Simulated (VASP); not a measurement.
Crystal: Nb.

```
CELL_PARAMETERS angstrom
-1.63500 1.63500 1.63500
1.63500 -1.63500 1.63500
1.63500 1.63500 -1.63500
ATOMIC_POSITIONS crystal
Nb 0.00000 0.00000 0.00000
```

- Program: VASP 6.6.1
- Task: relaxation of cell and atoms
- Functional: PBE
- Potentials or basis: VASP PAW PBE potentials, recommended
- Cutoff: 230 eV
- k mesh: 18 × 18 × 18
- Occupations: methfessel-paxton, width 0.1 eV
- Spin: no spin polarisation

At the start: pressure -16.4 GPa; volume 17.48 Å³/atom.

How do energy, volume and symmetry change on relaxing?

After 7 steps the energy has fallen by 44.9 meV/atom and the volume is 16.62 Å³/atom (-5.0 %); space group Im-3m (No. 229).

The path:
```
step  energy change (eV)  largest force (eV/Å)  pressure (GPa)  volume (Å³)
   1              0.0000                0.0000          -16.38        17.48
   2              0.7447                0.0000           87.05        13.34
   3             -0.0448                0.0000           -0.97        16.67
   4             -0.0449                0.0000           -0.06        16.62
   5             -0.0449                0.0000            0.27        16.60
   6             -0.0448                0.0000           -0.85        16.66
   7             -0.0449                0.0000            0.00        16.62
```

Final structure:
```xyz
1
Lattice="-1.6075 1.6075 1.6075 1.6075 -1.6075 1.6075 1.6075 1.6075 -1.6075" Properties=species:S:1:pos:R:3 pbc="T T T"
Nb    0.0000    0.0000    0.0000
```

Time and hardware: the PBE cell relaxation behind this took 56 s of wall time on one MPI rank of Intel Xeon Platinum 8559C (Emerald Rapids). Launch command: `mpirun -np 1 vasp_std > vasp.out`. The host was shared, so the time is rough.

A closer look at the VASP input:

There is a fault in the input of the VASP run above. ENCUT = 230 eV lies below the default cutoff (ENMAX) of the Nb_sv potential. An incomplete basis shows most in the stress, where it acts as a false pressure (Pulay stress), and so also in a relaxed cell. The usual choice for stresses is about 1.3 times the largest ENMAX.

The run was repeated with this line in the INCAR, all else as before:

```
ENCUT = 390
```

|  | first run | second run |
| --- | --- | --- |
| relaxed volume per atom (Å³) | 16.62 | 18.04 |
| relaxed length of the first cell vector (Å) | 2.784 | 2.861 |

With the change the relaxed volume per atom grows by 1.42 Å³ (8.5 %). As far as this setting goes, the second run's values are the better ones. The other settings and the input cell are as before, and weren't tested.

Both runs used VASP 6.6.1, the later one in a build with local bug fixes that don't change this comparison. The second took 44 s on one core of an Intel Xeon 6975P-C, on a shared host.
